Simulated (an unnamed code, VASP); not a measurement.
**CuRhO2: VASP beside the unnamed code**

One calculation is typed for both programs; each brings its own data sets and cutoff. How far apart do they land?

Program: the unnamed code. Level of theory: plane waves, with VASP 6.6.1 beside it; single point at PBEsol. Results are calculated unless marked as measured.

The database entry behind the starting cell differs from later determinations by our own check (c about 0.4 % long), so it need not match the best structure at ambient conditions.

**1. The starting structure**

Symmetry: R-3m, No. 166, trigonal system. The conventional cell has a = 3.075 Å, b = 3.075 Å, c = 17.165 Å, α = 90.00°, β = 90.00°, γ = 120.00°. Nearest to Rh lie 6 O at 2.02 Å. Nearest to Cu lie 2 O at 1.91 Å. Nearest to O lie 1 Cu at 1.91 Å and 3 Rh at 2.02 Å. Farther neighbours and most contacts between anions are not listed.

As a file:

```xyz
4
Lattice="1.5375 0.8877 5.7217 -1.5375 0.8877 5.7217 0.0000 -1.7754 5.7217" Properties=species:S:1:pos:R:3 pbc="T T T"
Rh    0.0000    0.0000    8.5825
Cu    0.0000    0.0000    0.0000
O     0.0000    0.0000   15.2597
O     0.0000    0.0000    1.9053
```

**2. VASP: single point, PBEsol**

A single point gives forces, pressure and levels at one fixed geometry, so differences don't come from the geometry; what else differs is listed under the comparison.

Lines of VASP's logs that name or quote its potential files are left out.

Contents of INCAR:

```
SYSTEM = CuRhO2
PREC = Normal
ENCUT = 400
EDIFF = 1E-05
NELM = 120
ISMEAR = 0
SIGMA = 0.05
LREAL = .FALSE.
ALGO = Fast
GGA = PS
NBANDS = 22
LORBIT = 11
LWAVE = .FALSE.
LCHARG = .FALSE.
KPAR = 2
```

Contents of POSCAR:

```
CuRhO2
1.0
    1.5375000000      0.8876760389      5.7216666667
   -1.5375000000      0.8876760389      5.7216666667
    0.0000000000     -1.7753520778      5.7216666667
Rh Cu O
1 1 2
Direct
    0.5000000000      0.5000000000      0.5000000000
    0.0000000000      0.0000000000      0.0000000000
    0.8890000000      0.8890000000      0.8890000000
    0.1110000000      0.1110000000      0.1110000000
```

Contents of KPOINTS:

```
Automatic mesh
0
Gamma
15 15 15
0 0 0
```

The projector-augmented-wave data sets are Rh, Cu and O (PBE family, release 64).

Started as:

```bash
$ mpirun -np 2 vasp_std
```

Numbers of over 12 decimals in the logs are rounded to 6 here.

The program printed:

```text
[banner, memory and clock lines left out]
running    2 mpi-ranks, on    1 nodes
 distrk:  each k-point on    1 cores,    2 groups
 distr:  one band on    1 cores,    1 groups

 POSCAR found type information on POSCAR RhCuO
 POSCAR found :  3 types and       4 ions
|                                                                             |
|               ----> ADVICE to this user running VASP <----                  |
|                                                                             |
|     You enforced a specific xc type in the INCAR file but a different       |
|     [... a line on the potential file left out ...]
|     I HOPE YOU KNOW WHAT YOU ARE DOING!                                     |
|                                                                             |

 LDA part: xc-table for (Slater+PW92), standard interpolation
 POSCAR, INCAR and KPOINTS ok, starting setup
 FFT: planning ... GRIDC
 FFT: planning ... GRID_SOFT
 FFT: planning ... GRID
 WAVECAR not read
 entering main loop
       N       E                     dE             d eps       ncg     rms          rms(c)
DAV:   1     0.242966703263E+03    0.24297E+03   -0.13649E+04 15580   0.153E+03
DAV:   2    -0.578743253590E+01   -0.24875E+03   -0.22795E+03 16434   0.358E+02
DAV:   3    -0.288226690689E+02   -0.23035E+02   -0.21988E+02 18514   0.120E+02
[... 10 lines left out ...]
RMM:  14    -0.254167377089E+02   -0.42011E-04   -0.93008E-04 18620   0.180E-01    0.561E-02
RMM:  15    -0.254167499728E+02   -0.12264E-04   -0.14415E-04 17095   0.839E-02    0.552E-02
RMM:  16    -0.254167507677E+02   -0.79495E-06   -0.22668E-05 11972   0.393E-02
   1 F= -.25416751E+02 E0= -.25416751E+02  d E =-.553651E-16
```

Hardware: 2 MPI ranks of AMD EPYC 7R43 (Zen 3), shared host.

From OUTCAR (step 2):

```text
ion  position               nearest neighbor table
   1  0.500  0.500  0.500-   4 2.02   4 2.02   3 2.02   3 2.02   4 2.02   3 2.02
   2  0.000  0.000  0.000-   3 1.91   4 1.91
   3  0.889  0.889  0.889-   2 1.91   1 2.02   1 2.02   1 2.02
   4  0.111  0.111  0.111-   2 1.91   1 2.02   1 2.02   1 2.02

  LATTYP: Found a trigonal (rhomboedric) cell.
 ALAT       =     5.9907716068
 COS(alpha) =     0.8682669585

 Subroutine GETGRP returns: Found 12 space group operations
 (whereof 12 operations were pure point group operations)

The static configuration has the point symmetry D_3d.

 Found    344 irreducible k-points:

   k-points           NKPTS =    344   k-points in BZ     NKDIM =    344   number of bands    NBANDS=     22

   dimension x,y,z NGX =    30 NGY =   30 NGZ =   30
   dimension x,y,z NGXF=    60 NGYF=   60 NGZF=   60

   ENCUT  =  400.0 eV  29.40 Ry    5.42 a.u.   9.77  9.77  9.77*2*pi/ulx,y,z

   NELECT =      32.0000    total number of electrons

 k-points in reciprocal lattice and weights: Automatic mesh
   0.00000000  0.00000000  0.00000000       0.000
   0.06666667 -0.00000000  0.00000000       0.002
   0.13333333 -0.00000000  0.00000000       0.002
   0.20000000  0.00000000  0.00000000       0.002
   0.26666667 -0.00000000  0.00000000       0.002
   0.33333333 -0.00000000  0.00000000       0.002
   0.40000000 -0.00000000  0.00000000       0.002
   0.46666667 -0.00000000  0.00000000       0.002
   0.06666667  0.06666667  0.00000000       0.002
[...]
0.46666667  0.46666667  0.46666667       0.001
  -0.46666667  0.46666667  0.46666667       0.002

 average (electrostatic) potential at core
       1 -67.3507       2 -64.3892       3 -70.5246       4 -70.5246

 E-fermi :   6.2511

 k-point     1 :       0.0000    0.0000    0.0000
  band No.  band energies     occupation
    ...
     12       4.0751      2.00000
     13       4.0751      2.00000
     14       4.3657      2.00000
     15       4.3657      2.00000
     16       5.3521      2.00000
     17       7.7012      0.00000
     18       9.1502      0.00000
     19       9.1502      0.00000
     20      12.3705      0.00000
     21      14.1759      0.00000
    ...

 k-point     2 :       0.0667   -0.0000    0.0000
  band No.  band energies     occupation
    ...
     12       4.0744      2.00000
     13       4.0835      2.00000
     14       4.4456      2.00000
     15       4.5038      2.00000
     16       5.3637      2.00000
     17       7.7575      0.00000
     18       8.9770      0.00000
     19       9.1025      0.00000
     20      12.5719      0.00000
     21      14.2773      0.00000
    ...

 k-point     3 :       0.1333   -0.0000    0.0000
  band No.  band energies     occupation
    ...
     12       4.0541      2.00000
     13       4.1053      2.00000
     14       4.6251      2.00000
     15       4.8298      2.00000
     16       5.4000      2.00000
     17       7.8774      0.00000
     18       8.6182      0.00000
     19       8.9863      0.00000
     20      13.0533      0.00000
     21      14.5804      0.00000
    ...

  Total       -0.9116657     -0.9116657     -3.5935913      0.0000000     -0.0000000      0.0000000
  in kB      -31.1747349    -31.1747349   -122.8841422      0.0000000     -0.0000000      0.0000000
  external PRESSURE =     -61.7445373 kB  Pullay stress =       0.0000000 kB

  energy-cutoff  :      400.00
  volume of cell :       46.85
      direct lattice vectors                 reciprocal lattice vectors
     1.537500000  0.887676039  5.721666667     0.325203252  0.187756185  0.058258083
    -1.537500000  0.887676039  5.721666667    -0.325203252  0.187756185  0.058258083
     0.000000000 -1.775352078  5.721666667     0.000000000 -0.375512370  0.058258083

 POSITION                                       TOTAL-FORCE (eV/Angst)
 -----------------------------------------------------------------------------------
      0.00000      0.00000      8.58250         0.000000      0.000000      0.000000
      0.00000      0.00000      0.00000         0.000000      0.000000      0.000000
      0.00000      0.00000     15.25969         0.000000     -0.000000      1.272774
      0.00000      0.00000      1.90532         0.000000      0.000000     -1.272774
 -----------------------------------------------------------------------------------
    total drift:                               -0.000000      0.000000     -0.000000

  FREE ENERGIE OF THE ION-ELECTRON SYSTEM (eV)
  ---------------------------------------------------
  free  energy   TOTEN  =       -25.4167507677 eV

  energy  without entropy=      -25.4167507677  energy(sigma->0) =      -25.41675077

 total charge
# of ion       s       p       d       tot
------------------------------------------
    1        0.429   0.698   7.419   8.547
    2        0.412   0.266   9.198   9.875
    3        1.573   3.434   0.000   5.007
    4        1.573   3.434   0.000   5.007
--------------------------------------------------
tot          3.987   7.833  16.617  28.437

[... 3 further parts left out ...]
```

This run has no spin polarisation, so a moment on Rh and Cu, if there is one, isn't seen. LASPH is off, so gradient terms of the non-spherical density inside the spheres are left out; for open d or f shells this can shift gaps and moments.

**3. The unnamed code: single point, PBEsol**

The unnamed code runs on its default PAW (the set named soft_2) files.

The same cell, functional, mesh and smearing now go to the unnamed code, which takes its cutoff from its data sets.

Contents of input.yaml:

```yaml
crystal:
  lattice:
    - [1.5375, 0.8876760389, 5.7216666667]
    - [-1.5375, 0.8876760389, 5.7216666667]
    - [0.0, -1.7753520778, 5.7216666667]
  atoms:
    - { symbol: Rh, position: [0.5, 0.5, 0.5] }
    - { symbol: Cu, position: [0.0, 0.0, 0.0] }
    - { symbol: O, position: [0.889, 0.889, 0.889] }
    - { symbol: O, position: [0.111, 0.111, 0.111] }
hamiltonian:
  xc: pbesol
  pseudopotentials: { kind: paw }
kpoints:
  mp_grid: { grid: [15, 15, 15] }
scf:
  occupations: { method: gaussian, width: 0.05 }
  n_extra_bands: 5
output:
  forces: true
  stress: true
  eigenvalues: true
```

Started as:

```bash
$ dft run input.yaml --threads 4 --pin off --max-ram 9216MiB --backend cpu --events-out ev --progress --plain --runs-dir out
```

The program printed:

```text
basis.fft_grid_basis auto: the FFT boxes are laid along the combinations [[1, 0, -1], [0, 1, -1], [0, 0, 1]] of the cell's own vectors, 3.075, 3.075 and 5.991 Å long. The dense box has 24×24×45 points. Along the cell's own vectors, as sized, it would have 45×45×45, 3.52 times as many. Of the 12 symmetry operations that the crystal satisfies within crystal.symmetry.tolerance (time reversal apart; of a slab, those that [...]
scf.n_extra_bands = 5 over 24 filled bands (N_el = 48.0): the run solves 29 bands
Engine: dft, aarch64-unknown-linux-gnu
Pseudopotentials: kind: paw
Pseudopotential: Rh, paw, valence charge 17, recommended cutoff 420 eV (normal), Rh.paw
Pseudopotential: Cu, paw, valence charge 19, recommended cutoff 420 eV (normal), Cu.paw
[... 6 lines left out ...]
Bands: 29, of which v1, the nominal top of the filled ones, is band 24 counted from 1 (23 counted from 0)
Symmetry: 12 space group operations
Space group: R-3m (ITA 166), of the structure as read, at distance tolerance 3.6e-5 Å
k-points: 344 of 3375
Non-local potential: Rh, projectors of the file, l = 0: 3, l = 1: 2, l = 2: 2, l = 3: 1
Non-local potential: Cu, projectors of the file, l = 0: 3, l = 1: 2, l = 2: 3, l = 3: 1
Non-local potential: O, projectors of the file, l = 0: 2, l = 1: 2, l = 2: 1
PAW form: soft (Blöchl's): semilocal exchange-correlation on the pseudo side does not see the compensation charge
PAW frozen core: Rh, regenerated for the run's functional, and the local potential with it (the file was generated under x = pbe(κ = 0.804, μ = 0.219515), c = pbe(β = 0.066725))
PAW frozen core: Cu, regenerated for the run's functional, and the local potential with it (the file was generated under x = pbe(κ = 0.804, μ = 0.219515), c = pbe(β = 0.066725))
PAW frozen core: O, regenerated for the run's functional, and the local potential with it (the file was generated under x = pbe(κ = 0.804, μ = 0.219515), c = pbe(β = 0.066725))
PAW one-centre angular grid: Rh, 590 points (default); XC on 64 Gauss nodes
PAW one-centre angular grid: Cu, 590 points (default); XC on 64 Gauss nodes
PAW one-centre angular grid: O, 110 points (default); XC on 64 Gauss nodes
Initial density: superposition of atomic densities (neutral atoms: chi_scale 0, normalization atom), corrected by the library's trained network
Initial wavefunctions: pseudopotential atomic-orbital guess
Functional: x = pbesol(κ = 0.804, μ = 0.123457), c = pbesol(β = 0.046)
SCF iter   1: F=—  HF=-14046.620942 eV  |F-HF|=—  |Δ(HF+E_count)|=         —  Δρ=1.78e-2  dr2=1.05e-1  ethr=1.77e-3  ⟨swp⟩=6.0  Hψ=40155  notcnv=0
preconditioner: auto → none  [insulator: Δε(μ)=0.611 eV  Ē_g=9.963 eV  σ=0.050 eV  W_gap=1.00  n_scr=16 (ndim 8)  ℏωp=30.7 eV  f_vac=0.033  D(μ)=0.00/eV (n_scr^D=0)  ε∞_Penn≈10.5]
SCF iter   2: F=—  HF=-14046.605052 eV  |F-HF|=—  |Δ(HF+E_count)|=   1.59e-2  Δρ=1.10e-2  dr2=4.59e-2  ethr=2.18e-4  ⟨swp⟩=2.0  Hψ=19615  notcnv=0  defer=344
SCF iter   3: F=—  HF=-14046.594012 eV  |F-HF|=—  |Δ(HF+E_count)|=   1.10e-2  Δρ=3.98e-3  dr2=6.57e-3  ethr=9.55e-5  ⟨swp⟩=2.0  Hψ=16204  notcnv=0  defer=344
SCF iter   4: F=—  HF=-14046.593176 eV  |F-HF|=—  |Δ(HF+E_count)|=   8.36e-4  Δρ=1.79e-3  dr2=8.53e-4  ethr=1.37e-5  ⟨swp⟩=2.0  Hψ=12384  notcnv=0  defer=344
SCF iter   5: F=—  HF=-14046.593097 eV  |F-HF|=—  |Δ(HF+E_count)|=   7.91e-5  Δρ=9.88e-4  dr2=2.25e-4  ethr=1.78e-6  ⟨swp⟩=2.3  Hψ=16083  notcnv=0  defer=344
SCF iter   6: F=—  HF=-14046.593077 eV  |F-HF|=—  |Δ(HF+E_count)|=   2.05e-5  Δρ=4.05e-4  dr2=1.80e-5  ethr=4.69e-7  ⟨swp⟩=2.0  Hψ=13086  notcnv=0  defer=344
SCF iter   7: F=—  HF=-14046.593093 eV  |F-HF|=—  |Δ(HF+E_count)|=   1.60e-5  Δρ=8.11e-5  dr2=1.17e-6  ethr=3.75e-8  ⟨swp⟩=2.4  Hψ=15432  notcnv=0  defer=344
SCF iter   8: F=-14046.593093 eV  HF=-14046.593093 eV  |F-HF|=1.13e-8  |Δ(HF+E_count)|=   3.03e-7  Δρ=1.33e-5  dr2=3.50e-8  ethr=2.08e-10  ⟨swp⟩=7.0  Hψ=43331  notcnv=0
SCF 1 converged in 8 iterations: F = -14046.593093 eV  dr2 = 3.50e-8
  greatest PAW one-centre occupation: 1.000 electrons in one spin orbital (limit 2), on the Cu atom at site 1 (counted from 0), in its partial waves of l = 0
SCF converged after 8 iterations
Free energy (F): -14046.593093 eV
Harris-Foulkes:  -14046.593093 eV  (|F-HF|=1.13e-8)
Internal energy: -14046.593093 eV  (E = F + TS)
E sigma→0 (E₀):  -14046.593093 eV
Fermi energy:    12.737769 eV
--- Per-component energies (eV) ---
  E_band       = -650.604672
  E_kinetic    = 1219.912747
  E_local      = -7495.003541  (includes V_loc(G=0)·N_el)
  E_nonlocal   = 851.959269
  E_hartree    = 3073.723457
  E_xc         = -451.181678
  E_vxc        = -574.902199  (∫ρ·V_xc dr)
  E_paw        = -5459.204161  (= ΣΔE_a)
  E_vpaw       = -800.035804  (= ΣTr[D̂ρ^β])
  E_aug_tail   = 0.006286  (compensation charges beyond the density's cutoff)
  E_ewald      = -5787.358450
  E_core_change = 0.552978  (= ΣΔE_core)
  E_smearing   = -0.000000  (= −TS)
  E_closure    = 0.000000  (closes the sum)
  Σ components = -14046.593093   (vs F -14046.593093, Δ=0.00e0)
--- Forces (eV/Å), atoms counted from 1 ---
  atom   1  Rh    -0.00000000    -0.00000000     0.00000000
  atom   2  Cu    -0.00000000     0.00000000    -0.00000000
  atom   3  O      0.00000000    -0.00000000     1.31096747
  atom   4  O     -0.00000000     0.00000000    -1.31096747
  max |Σ_I F_I| component: 2.10e-30 eV/Å
--- Stress (GPa, compression-positive) ---
        1.785392       0.000000      -0.000000
       -0.000000       1.785392       0.000000
       -0.000000      -0.000000      -8.155113
  P = ⅓ Tr σ = -1.5281 GPa (-15.281 kbar)
--- Band table (eV; the first three rows and the last of 344) ---
  k-point 0: bands = [... 20 lower, 10.5195, 10.8002, 10.8002, 11.7733, 14.1403, 15.5948, 15.5948, 18.7870, ... 1 higher]
  k-point 1: bands = [... 20 lower, 10.5286, 10.8759, 10.9343, 11.7846, 14.1976, 15.4284, 15.5512, 18.9880, ... 1 higher]
  k-point 2: bands = [... 20 lower, 10.5556, 11.0520, 11.2562, 11.8200, 14.3180, 15.0710, 15.4367, 19.4681, ... 1 higher]
  k-point 343: bands = [... 20 lower, 10.6519, 11.1798, 11.2276, 12.4068, 14.7655, 15.3478, 15.5058, 17.4140, ... 1 higher]
```

The job ended after 7 s (4 threads of Arm Neoverse V2, shared host; peak memory 0.62 GiB).

The run ends at a pressure of -1.53 GPa, with forces up to 1.3 eV/Å.

**4. Comparison**

Known differences besides the potentials themselves: the data sets hold 48 valence electrons in the unnamed code (default PAW (the set named soft_2) files) and 32 in VASP; the cutoff is 420 eV in the unnamed code and 400 eV in VASP (PREC = Normal); the unnamed code makes its cores anew for this functional, VASP keeps those of its PBE data sets; VASP leaves aspherical gradient terms in its spheres out (LASPH is not set), the unnamed code keeps them. Total energies have different zeros and are not compared.

Compared:

| quantity | unnamed code | VASP | difference |
| --- | --- | --- | --- |
| pressure (GPa) | -1.53 | -6.17 | +4.65 |
| pressure without the unnamed code's Pulay correction (GPa) | -2.17 | -6.17 | +4.00 |
| gap on the k mesh (eV) | 0.654 | 0.622 | +0.033 |

Forces (eV/Å; atoms numbered as in POSCAR):

| atom | unnamed code x, y, z | VASP x, y, z |
| --- | --- | --- |
| Rh1 | 0.000, 0.000, 0.000 | 0.000, 0.000, 0.000 |
| Cu2 | 0.000, 0.000, 0.000 | 0.000, 0.000, 0.000 |
| O3 | 0.000, 0.000, 1.311 | 0.000, 0.000, 1.273 |
| O4 | 0.000, 0.000, -1.311 | 0.000, 0.000, -1.273 |

The forces differ by 16 meV/Å r.m.s., which is 3.0 % of the r.m.s. force of 0.52 eV/Å (both taken over all components). A gap on the mesh is an upper bound, since the band edges may lie between its points. The unnamed code's pressure holds a Pulay correction of 0.64 GPa; VASP's holds none.

**5. What the set-up changes**

Further runs change the set-up of one program: the unnamed code's method, potentials or start, or VASP's data sets, cutoff or form of LDA. The table gives the unnamed code less VASP for each quantity, since a change that brings one quantity closer may part another.

| run | r.m.s. force difference (meV/Å) | pressure (GPa) | gap on the k mesh (eV) |
| --- | --- | --- | --- |
| as above | 16 | 4.6 | 0.033 |
| unnamed code's larger PAW set (cutoff 1050 eV) | 15 | 4.7 | 0.031 |
| norm-conserving potentials (cutoff 1252 eV) | 20 | 4.6 | 0.020 |

Wall times of the further runs, in the table's order: the unnamed code 32 s and the unnamed code 41 s, on 4 threads of Arm Neoverse V2, shared host.

**6. What came out**

```
r.m.s. force difference (single point, PBEsol) : 3.0 % of the r.m.s. force
difference in pressure (single point, PBEsol)  : 4.6 GPa
```

**Reading.** The difference in pressure is 4.6 GPa (single point, PBEsol), beyond the 1 GPa picked in this series as the mark of a large difference. By the marks of this series, far apart in the single point, PBEsol pair: the r.m.s. force difference, 3.0 % of the r.m.s. force and the difference in pressure, 4.6 GPa. Single point, PBEsol, norm-conserving potentials (cutoff 1252 eV): the difference in gap on the k mesh goes from 0.033 to 0.020 eV. How closely two codes agree says nothing of how well the functional describes the real material.

**Rerun: the electronic cycle stopped too early and LASPH was left off**

The electronic cycle of VASP's single point in step 2 ended like this:

```text
RMM:  14    -0.254167377089E+02   -0.42011E-04   -0.93008E-04 18620   0.180E-01    0.561E-02
RMM:  15    -0.254167499728E+02   -0.12264E-04   -0.14415E-04 17095   0.839E-02    0.552E-02
RMM:  16    -0.254167507677E+02   -0.79495E-06   -0.22668E-05 11972   0.393E-02
```

It met EDIFF = 1e-05 eV while the density's residual, rms(c) in the last column, was still 0.0055. EDIFF only tests the change in energy from one step to the next, and that can pause while the density is still moving.

The input of the same run doesn't set LASPH, which is off by default. Inside the PAW spheres, exchange and correlation then miss part of what the density's non-spherical shape contributes. That usually matters most for d and f shells, such as those of Rh and Cu, and VASP doesn't warn of it.

The rerun has a tighter EDIFF and turns LASPH on. Its thresholds are tighter too, and the first input is also run with tightened thresholds, to tell their effect from the setting's. Changes to INCAR:

```diff
-EDIFF = 1E-05
+EDIFF = 1E-09
-NELM = 120
+NELM = 300
-KPAR = 2
+KPAR = 4
+LASPH = .TRUE.
```

KPAR shares the k points among the ranks. Started by `mpirun -np 4 vasp_std`, it ends with:

```text
RMM:  28    -0.254397359048E+02    0.54897E-08   -0.16325E-09 10795   0.429E-04    0.297E-04
WARNING in EDDRMM: call to ZHEGV failed, returncode =   8  4     22
RMM:  29    -0.254397358986E+02    0.62041E-08   -0.14268E-09 10089   0.486E-04    0.152E-04
RMM:  30    -0.254397358986E+02    0.36380E-11   -0.46564E-10  9626   0.230E-04
   1 F= -.25439736E+02 E0= -.25439736E+02  d E =-.148449E-16
```

Before and after:

| run | EDIFF (eV) | last rms(c) | LASPH | gap (eV) | pressure (GPa) | largest force (eV/Å) |
| --- | --- | --- | --- | --- | --- | --- |
| first run | 1e-05 | 5.5e-03 | off | 0.622 | -6.17 | 1.273 |
| tighter thresholds | 1e-08 | 1.9e-04 | off | 0.622 | -5.61 | 1.271 |
| test | 1e-08 | 2.4e-04 | on | 0.642 | -5.65 | 1.280 |
| rerun | 1e-09 | 1.5e-05 | on | 0.642 | -5.64 | 1.280 |

The last step of the series changes these results by at most 0.001 eV, 0.01 GPa and 0.001 eV/Å, which is about how well the rerun is converged in these settings. The first run was on 2 MPI ranks of AMD EPYC 7R43 (Zen 3), shared host. The new runs used another build of VASP 6.6.1, on 4 MPI ranks of AMD EPYC (Zen 3) in a virtual machine, shared host.

The pressure goes from -6.17 to -5.64 GPa. The second row already has most of that change, so it comes mainly from how the first run was converged. Single force components change by up to 0.007 eV/Å. The new values replace the first ones. The other numbers above are still those of the first settings.

Beside the unnamed code, whose run is unchanged (differences are the unnamed code less VASP):

| quantity | unnamed code | VASP, first | VASP, rerun | difference, first | difference, rerun |
| --- | --- | --- | --- | --- | --- |
| gap (eV), the unnamed code on PAW | 0.654 | 0.622 | 0.642 | +0.033 | +0.013 |
| pressure (GPa), the unnamed code on PAW | -1.53 | -6.17 | -5.64 | +4.65 | +4.12 |
| pressure (GPa), the unnamed code on PAW accurate | -1.51 | -6.17 | -5.64 | +4.66 | +4.13 |
| gap (eV), the unnamed code on NC | 0.642 | 0.622 | 0.642 | +0.020 | 0.000 |
| pressure (GPa), the unnamed code on NC | -1.59 | -6.17 | -5.64 | +4.59 | +4.05 |

The rerun lies closer to the unnamed code in every row, so VASP's set-up was at least part of the first difference there. The r.m.s. difference from the unnamed code's forces, the unnamed code on PAW, goes from 16 to 13 meV/Å. The r.m.s. difference from the unnamed code's forces, the unnamed code on PAW accurate, goes from 15 to 12 meV/Å. The r.m.s. difference from the unnamed code's forces, the unnamed code on NC, goes from 20 to 17 meV/Å.

[Lines on the potential files, build, host, timing and source positions are cut from VASP's logs without a mark.]

[Logs are printed without paths, hosts, clocks, repeated set-up lines and the standing remarks that a program may print on its own settings, such as how far it seeks lower states.]

[Hosts, paths, dates, database ids (printed as entryN), source tags and the programs' standing remarks are cut or masked in the printed files.]
